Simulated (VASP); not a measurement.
# Si3As: relaxation of cell and atoms with PBE

Crystal: Si3As.

```
Si As
1.0
     3.28334    0.00000    0.00000
     0.00000    3.28334    0.00000
     0.00000    0.00000    6.34061
Si As
3 1
Direct
  0.50000 0.50000 0.23654
  0.50000 0.50000 0.76346
  0.00000 0.00000 0.50000
  0.00000 0.00000 0.00000
```

The cell was generated, and may not be a known phase.

```yaml
Program: VASP 6.6.1
Task: relaxation of cell and atoms
Functional: PBE
Potentials_or_basis: VASP PAW PBE potentials, release 64 (Si, As_d)
Cutoff: 510 eV
k_mesh: 6 × 6 × 4
Occupations: gaussian, width 0.1 eV
Spin: no spin polarisation
Dipole_correction: no
Further_INCAR_settings: ALGO = Normal; EDIFF = 1e-07; IBRION = 2; EDIFFG = -0.04; NSW = 90; ISIF = 3
```

- Relaxed volume: 15.98 Å³/atom
- Relaxed cell: a = 3.304 Å, b = 3.304 Å, c = 5.855 Å, α = 90.00°, β = 90.00°, γ = 90.00°
- Space group after relaxing (to 0.1 Å): P4/mmm (No. 123)
- Energy gained by relaxing: 62.0 meV/atom
- Ionic steps: 12
- Pressure after relaxing: -0.2 GPa
- Largest force after relaxing: 0.027 eV/Å

Forces in eV/Å, atoms in the order of the input:
```
Si   0.000  0.000  0.027
Si   0.000  0.000 -0.027
Si   0.000  0.000  0.000
As   0.000  0.000  0.000
```

Stress tensor (GPa, compression positive):
```
-0.26  0.00  0.00
 0.00 -0.26  0.00
 0.00  0.00  0.03
```

Step by step:
```csv
step,energy change (eV),largest force (eV/Å),pressure (GPa),volume (Å³)
1,0.0000,0.3409,-4.50,68.35
2,-0.0958,0.4524,-0.05,63.71
3,-0.0976,0.4961,0.83,62.99
4,-0.1238,0.4251,0.74,62.91
5,-0.1863,0.4690,0.94,62.66
6,-0.1975,0.4562,3.27,62.08
7,-0.2044,0.4256,1.23,62.51
8,-0.2335,0.1751,1.89,62.30
9,-0.2287,0.0611,2.51,62.19
10,-0.2345,0.1055,2.07,62.27
11,-0.2326,0.0491,-2.28,65.77
12,-0.2480,0.0274,-0.16,63.90
```

Final structure:
```yaml
crystal:
  lattice:
    - [3.30358, 0.00000, 0.00000]
    - [0.00000, 3.30358, 0.00000]
    - [0.00000, 0.00000, 5.85533]
  atoms:
    - { symbol: Si, position: [0.50000, 0.50000, 0.28058] }
    - { symbol: Si, position: [0.50000, 0.50000, 0.71942] }
    - { symbol: Si, position: [0.00000, 0.00000, 0.50000] }
    - { symbol: As, position: [0.00000, 0.00000, 0.00000] }
```

Levels at points of the mesh, in eV from the Fermi level:
| k point | band 11 | band 12 | band 13 | band 14 | band 15 | band 16 |
| --- | --- | --- | --- | --- | --- | --- |
| (0.00, 0.00, 0.00) | -1.88 | 1.00 | 1.04 | 1.20 | 1.20 | 1.89 |
| (0.50, 0.00, 0.00) | -6.35 | 0.50 | 1.14 | 2.97 | 2.97 | 3.20 |
| (0.50, 0.50, 0.00) | -3.92 | -3.91 | -3.14 | -3.14 | -2.95 | -2.30 |
| (0.00, 0.00, 0.50) | -1.34 | -1.05 | -1.05 | -0.60 | -0.32 | 2.39 |
| (0.50, 0.00, 0.50) | -1.90 | -1.46 | -1.24 | 1.09 | 1.47 | 1.88 |
| (0.50, 0.50, 0.50) | -5.77 | -5.62 | -5.62 | 0.18 | 0.31 | 0.52 |

Run time: 120 s on 1 thread of AMD EPYC 9R45 96-Core Processor (Zen 5), with other jobs on the host, peak memory 0.16 GiB.

Caveat: the highest band isn't always empty, so the run may have too few bands.

A second look at the settings:

There is a warning in the output of the VASP run above:

```
Your highest band is occupied at some k-points! Unless you are
performing a calculation for an insulator or semiconductor, without
unoccupied bands, you have included TOO FEW BANDS!! Please increase
the parameter NBANDS in file INCAR to ensure that the highest band
is unoccupied at all k-points. It is always recommended to include
a few unoccupied bands to accelerate the convergence of
molecular-dynamics runs (even for insulators or semiconductors),
since the presence of unoccupied bands improves wavefunction
prediction and helps to suppress 'band-crossings'.
```

With 17 bands the highest one wasn't always empty. A run without an empty band can't tell whether further states should be occupied, and if they should, its results are off.

So the calculation was run again with this line in the INCAR, all else as before:

```
NBANDS = 24
```

The warning no longer appears.

|  | first run | second run |
| --- | --- | --- |
| relaxed volume per atom (Å³) | 15.98 | 15.98 |
| relaxed length of the first cell vector (Å) | 3.304 | 3.304 |
| relaxed length of the third cell vector (Å) | 5.855 | 5.856 |

Here the values hardly move, which could only be known by checking.

Both runs used VASP 6.6.1, the later one in a build with local bug fixes. The second took 151 s on one core of an Intel Xeon 6975P-C, on a shared host.

The calculation was launched with:

```sh
cat potpaw_PBE.64/Si/POTCAR potpaw_PBE.64/As_d/POTCAR > POTCAR
mpirun -np 1 vasp_std > vasp.out
```
